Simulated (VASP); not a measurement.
# MgO2 (Pa-3) in VASP: a series of runs, part 2 of 2

VASP 6.6.1. The steps go on from the part before.

## 3. Single point, PBEsol

INCAR

```
SYSTEM = MgO2
  ALGO = Normal
  EDIFF = 1E-6
  ENCUT = 600
  GGA = PS
  GGA_COMPAT = .FALSE.
  ISIF = 2
  ISMEAR = 0
  LASPH = .TRUE.
  LCHARG = .TRUE.
  LELF = .TRUE.
  LREAL = .FALSE.
  LVHAR = .TRUE.
  LWAVE = .FALSE.
  NBANDS = 56
  NELM = 120
  PREC = Accurate
  SIGMA = 0.01
```

KPOINTS

```
k-points
0
G
  6 6 6
  0 0 0
```

POSCAR

```
MgO2
1.0
    4.8408307549      0.0000000000      0.0000000000
    0.0000000000      4.8408307549      0.0000000000
    0.0000000000      0.0000000000      4.8408307549
Mg O
4 8
Direct
    0.0000000000      0.5000000000      0.5000000000
    0.5000000000      0.5000000000      0.0000000000
    0.5000000000      0.0000000000      0.5000000000
    0.0000000000      0.0000000000      0.0000000000
    0.4116319357      0.0883680643      0.9116319357
    0.0883680643      0.9116319357      0.4116319357
    0.9116319357      0.4116319357      0.0883680643
    0.5883680643      0.5883680643      0.5883680643
    0.4116319357      0.4116319357      0.4116319357
    0.0883680643      0.5883680643      0.9116319357
    0.9116319357      0.0883680643      0.5883680643
    0.5883680643      0.9116319357      0.0883680643
```

Potentials or basis: VASP PAW PBE potentials, release 64 (Mg_sv, O).

Command:

```sh
> cat potpaw_PBE.64/Mg_sv/POTCAR potpaw_PBE.64/O/POTCAR > POTCAR
> mpirun -np 1 vasp_std > vasp.out
```

OUTCAR:

```text
SYSTEM = MgO2
   EDIFF = 1E-6
   ENCUT = 600
   GGA = PS
   ISIF = 2
   ISMEAR = 0
   LASPH = .TRUE.
   LREAL = .FALSE.
   NELM = 120
   PREC = Accurate

 ion  position               nearest neighbor table
   1  0.000  0.500  0.500-   6 2.08   7 2.08   8 2.08   9 2.08  10 2.08  11 2.08
   2  0.500  0.500  0.000-   5 2.08   7 2.08   8 2.08   9 2.08  10 2.08  12 2.08
   3  0.500  0.000  0.500-   5 2.08   6 2.08   8 2.08   9 2.08  11 2.08  12 2.08
   4  0.000  0.000  0.000-   5 2.08   6 2.08   7 2.08  10 2.08  11 2.08  12 2.08
   5  0.412  0.088  0.912-  12 1.48   3 2.08   4 2.08   2 2.08
   6  0.088  0.912  0.412-  11 1.48   3 2.08   4 2.08   1 2.08
   7  0.912  0.412  0.088-  10 1.48   2 2.08   4 2.08   1 2.08
   8  0.588  0.588  0.588-   9 1.48   2 2.08   3 2.08   1 2.08
   9  0.412  0.412  0.412-   8 1.48   2 2.08   3 2.08   1 2.08
  10  0.088  0.588  0.912-   7 1.48   2 2.08   4 2.08   1 2.08
  11  0.912  0.088  0.588-   6 1.48   3 2.08   4 2.08   1 2.08
  12  0.588  0.912  0.088-   5 1.48   3 2.08   4 2.08   2 2.08

  LATTYP: Found a simple cubic cell.
 ALAT       =     4.8408307549

  Lattice vectors:

 A1 = (   4.8408307549,   0.0000000000,   0.0000000000)
 A2 = (   0.0000000000,   4.8408307549,   0.0000000000)
 A3 = (   0.0000000000,   0.0000000000,   4.8408307549)

Analysis of symmetry for initial positions (statically):
=====================================================================
 Subroutine PRICEL returns:
 Original cell was already a primitive cell.

 Routine SETGRP: Setting up the symmetry group for a
 simple cubic supercell.

 Subroutine GETGRP returns: Found 24 space group operations
 (whereof  6 operations were pure point group operations)
 out of a pool of 48 trial point group operations.

The static configuration has the point symmetry S_6 .
 The point group associated with its full space group is T_h .

Analysis of symmetry for dynamics (positions and initial velocities):
=====================================================================
[... 161 lines left out ...]
 non-spin polarized calculation
 Gauss-broadening in eV      SIGMA  =   0.01
  energy-cutoff  :      600.00
  volume of cell :      113.44
 maximum number of plane-waves:      3840
 NGX is ok and might be reduce to    40
   NGX = 19   NGY = 19   NGZ = 19

 number of electron      88.0000032 magnetization

 Free energy of the ion-electron system (eV)
  ---------------------------------------------------
  ext. energy  EPLUGINS =         0.00000000
  ---------------------------------------------------
  free energy    TOTEN  =       -69.73074483 eV

  energy without entropy =      -69.73074483  energy(sigma->0) =      -69.73074483

 E-fermi :   2.8260     XC(G=0): -11.2099

 val. band max:        2.6904749155   @ k =   0.0000   0.0000   0.0000
 cond. band min:       6.6418065416   @ k =   0.3333   0.1667   0.1667
 fundamental gap:      3.9513316261
 Fermi energy:         2.8260373514

 k-point     1 :       0.0000    0.0000    0.0000
  band No.  band energies     occupation
      1     -69.6598      2.00000
      2     -69.6578      2.00000
      3     -69.6578      2.00000
      4     -69.6578      2.00000
      5     -36.6374      2.00000
      6     -36.6374      2.00000
[... 1405 lines left out ...]
     55      13.8100      0.00000
     56      13.8100      0.00000

------------------------ aborting loop because EDIFF is reached ----------------------------------------

  FORCE on cell =-STRESS in cart. coord.  units (eV):
  Direction    XX          YY          ZZ          XY          YZ          ZX
  --------------------------------------------------------------------------------------
  -------------------------------------------------------------------------------------
  Total        0.1235450      0.1235450      0.1235450     -0.0000000     -0.0000000     -0.0000000
  in kB        1.7449215      1.7449215      1.7449215     -0.0000000     -0.0000000     -0.0000000
  external PRESSURE =       1.7449215 kB  Pullay stress =       0.0000000 kB

 VOLUME and BASIS-vectors are now :
 -----------------------------------------------------------------------------
  energy-cutoff  :      600.00
  volume of cell :      113.44
      direct lattice vectors                 reciprocal lattice vectors
     4.840830755  0.000000000  0.000000000     0.206576113  0.000000000  0.000000000
     0.000000000  4.840830755  0.000000000     0.000000000  0.206576113  0.000000000
     0.000000000  0.000000000  4.840830755     0.000000000  0.000000000  0.206576113

 POSITION                                       TOTAL-FORCE (eV/Angst)
 -----------------------------------------------------------------------------------
      0.00000      2.42042      2.42042        -0.000000     -0.000000     -0.000000
      2.42042      2.42042      0.00000        -0.000000     -0.000000     -0.000000
      2.42042      0.00000      2.42042        -0.000000     -0.000000     -0.000000
      0.00000      0.00000      0.00000        -0.000000     -0.000000     -0.000000
      1.99264      0.42777      4.41306        -0.089232      0.089232     -0.089232
      0.42777      4.41306      1.99264         0.089232     -0.089232     -0.089232
      4.41306      1.99264      0.42777        -0.089232     -0.089232      0.089232
      2.84819      2.84819      2.84819         0.089232      0.089232      0.089232
      1.99264      1.99264      1.99264        -0.089232     -0.089232     -0.089232
      0.42777      2.84819      4.41306         0.089232      0.089232     -0.089232
      4.41306      0.42777      2.84819        -0.089232      0.089232      0.089232
      2.84819      4.41306      0.42777         0.089232     -0.089232      0.089232
 -----------------------------------------------------------------------------------
    total drift:                                0.000000      0.000000     -0.000000

  FREE ENERGIE OF THE ION-ELECTRON SYSTEM (eV)
  ---------------------------------------------------
  free  energy   TOTEN  =       -69.7307448259 eV

  energy  without entropy=      -69.7307448259  energy(sigma->0) =      -69.73074483
```

stdout:

```text
POSCAR found type information on POSCAR MgO
 POSCAR found :  2 types and      12 ions
 scaLAPACK will be used
 -----------------------------------------------------------------------------
|                                                                             |
|                                                                             |
|     You enforced a specific xc type in the INCAR file but a different [...] |
|     I HOPE YOU KNOW WHAT YOU ARE DOING!                                     |
|                                                                             |
 -----------------------------------------------------------------------------

 LDA part: xc-table for (Slater+PW92), standard interpolation
 POSCAR, INCAR and KPOINTS ok, starting setup
 FFT: planning ... GRIDC
 FFT: planning ... GRID_SOFT
 FFT: planning ... GRID
 WAVECAR not read
 entering main loop
```

Run time: 2 min. Hardware: 1 thread of Intel Xeon Platinum 8488C (Sapphire Rapids), shared host; peak memory 0.31 GiB.

What came out:

| Property | Result |
| --- | --- |
| Free energy | -69.7307 eV |
| Pressure | 0.2 GPa |
| Largest force | 0.155 eV/Å |
| Band gap on the k mesh | 3.95 eV (least direct gap 4.07 eV) |

Forces on the atoms (eV/Å):
```
Mg   0.000  0.000  0.000
Mg   0.000  0.000  0.000
Mg   0.000  0.000  0.000
Mg   0.000  0.000  0.000
O   -0.089  0.089 -0.089
O    0.089 -0.089 -0.089
O   -0.089 -0.089  0.089
O    0.089  0.089  0.089
O   -0.089 -0.089 -0.089
O    0.089  0.089 -0.089
O   -0.089  0.089  0.089
O    0.089 -0.089  0.089
```

Levels at points of the mesh, in eV from the valence-band top:
| k point | band 42 | band 43 | band 44 | band 45 | band 46 | band 47 |
| --- | --- | --- | --- | --- | --- | --- |
| (0.00, 0.00, 0.00) | -0.50 | 0.00 | 0.00 | 4.63 | 4.63 | 4.63 |
| (0.50, 0.00, 0.00) | -0.72 | -0.12 | -0.12 | 4.01 | 4.01 | 4.50 |
| (0.50, 0.50, 0.00) | -0.49 | -0.49 | -0.49 | 4.25 | 4.25 | 4.25 |
| (0.50, 0.50, 0.50) | -0.56 | -0.56 | -0.56 | 4.57 | 4.57 | 4.57 |

Caveat: the cutoff is under 1.25 times the usual one of these potentials, so pressure, stress and relaxed cells hold a basis-set (Pulay) error; the PAW data sets were made with another functional, which shifts forces and pressure a little.

## 4. Single point, PBEsol (8.32 Å³/atom)

This run uses another cell than the first one, of 8.32 Å³/atom.

INCAR

```
PREC = Accurate
ENCUT = 520
EDIFF = 1E-6
ISMEAR = 0
SIGMA = 0.02
LREAL = F
LASPH = T
NELM = 60
ALGO = Normal
ISIF = 2
LWAVE = F
LCHARG = F
GGA = PS
NBANDS = 40
```

KPOINTS

```
regular mesh
0
Gamma
  6 6 6
```

POSCAR

```
MgO2
1.0
    4.6388905178      0.0000000000      0.0000000000
    0.0000000000      4.6388905178      0.0000000000
    0.0000000000      0.0000000000      4.6388905178
Mg O
4 8
Direct
    0.0000000000      0.5000000000      0.5000000000
    0.5000000000      0.5000000000      0.0000000000
    0.5000000000      0.0000000000      0.5000000000
    0.0000000000      0.0000000000      0.0000000000
    0.4094802554      0.0905197446      0.9094802554
    0.0905197446      0.9094802554      0.4094802554
    0.9094802554      0.4094802554      0.0905197446
    0.5905197446      0.5905197446      0.5905197446
    0.4094802554      0.4094802554      0.4094802554
    0.0905197446      0.5905197446      0.9094802554
    0.9094802554      0.0905197446      0.5905197446
    0.5905197446      0.9094802554      0.0905197446
```

Potentials or basis: VASP PAW PBE potentials, release 64 (Mg, O).

Command:

```sh
> cat potpaw_PBE.64/Mg/POTCAR potpaw_PBE.64/O/POTCAR > POTCAR
> mpirun -np 1 vasp_std > vasp.out
```

Run time: 34 s. Hardware: 1 thread of Intel Xeon 6975P-C (Granite Rapids), shared host; peak memory 0.23 GiB.

Results (log left out):

```yaml
Free_energy: -68.9168 eV
Pressure: 23.1 GPa
Largest_force: 0.221 eV/Å
Band_gap_on_the_k_mesh: 4.41 eV (least direct gap 4.59 eV)
```

Forces in eV/Å, atoms in the order of the input:
```
Mg   0.000  0.000  0.000
Mg   0.000  0.000  0.000
Mg   0.000  0.000  0.000
Mg   0.000  0.000  0.000
O   -0.128  0.128 -0.128
O    0.128 -0.128 -0.128
O   -0.128 -0.128  0.128
O    0.128  0.128  0.128
O   -0.128 -0.128 -0.128
O    0.128  0.128 -0.128
O   -0.128  0.128  0.128
O    0.128 -0.128  0.128
```

Levels at points of the mesh, in eV from the valence-band top:
```
           k point  band 26  band 27  band 28  band 29  band 30  band 31
(0.00, 0.00, 0.00)    -0.61     0.00     0.00     4.91     5.12     5.12
(0.50, 0.00, 0.00)    -0.84    -0.14    -0.14     4.49     4.49     4.86
(0.50, 0.50, 0.00)    -0.52    -0.52    -0.52     4.65     4.65     4.65
(0.50, 0.50, 0.50)    -0.61    -0.61    -0.61     4.97     4.97     4.97
```

Caveat: the cell stands under pressure; the PAW data sets were made with another functional, which shifts forces and pressure a little. A k mesh can miss the band edges.

## 5. Summary

```tsv
potentials or basis	cell	cutoff (eV)	smearing	gap on the mesh (eV)	pressure (GPa)	largest force (eV/Å)
VASP PAW PBE potentials, release 64 (Mg_sv, O)	a = 4.841 Å, 12 atoms, atomic positions A	600	gaussian 0.02 eV	3.95	0.2	0.15
VASP PAW PBE potentials, release 64 (Mg_sv, O)	a = 4.841 Å, 12 atoms, atomic positions A	600	gaussian 0.01 eV	3.95	0.2	0.15
VASP PAW PBE potentials, release 64 (Mg, O)	a = 4.639 Å, 12 atoms, atomic positions B	520	gaussian 0.02 eV	4.41	23.1	0.22
```

Alike in all rows: task single point; level PBEsol; no spin polarisation; k mesh 6 × 6 × 6.

Caveats: the PAW data sets were made with another functional, which shifts forces and pressure a little; the cutoff is under 1.25 times the usual one of these potentials, so pressure, stress and relaxed cells hold a basis-set (Pulay) error (at least some runs); the cell stands under pressure (at least some runs).

Absolute energies hang on the potentials; compare differences alone.

Follow-up:

There is a fault in the input of one of the VASP runs behind these results (MgO2, PBEsol, 6×6×6 mesh, Mg_sv; its input isn't in this part, but step 5 uses its results). ENCUT = 600 eV leaves little margin over the default cutoff (ENMAX) of the Mg_sv potential. An incomplete basis shows most in the stress, where it acts as a false pressure (Pulay stress), and so also in a relaxed cell. The usual choice for stresses is about 1.3 times the largest ENMAX.

The run was repeated with this line in the INCAR, all else as before:

```
ENCUT = 650
```

|  | first run | second run |
| --- | --- | --- |
| pressure (GPa) | 0.17 | -0.11 |
| gap on the k mesh (eV) | 3.95 | 3.95 |
| largest force on an atom, counting any that are held fixed (eV/Å) | 0.155 | 0.146 |

With the change the pressure falls by 0.28 GPa. As far as this setting goes, the second run's values are the better ones. The other settings and the input cell are as before, and weren't tested.

Both runs used VASP 6.6.1, the later one in a build with local bug fixes that don't change this comparison. The second took 87 s on one core of an Intel Xeon 6975P-C, on a shared host.
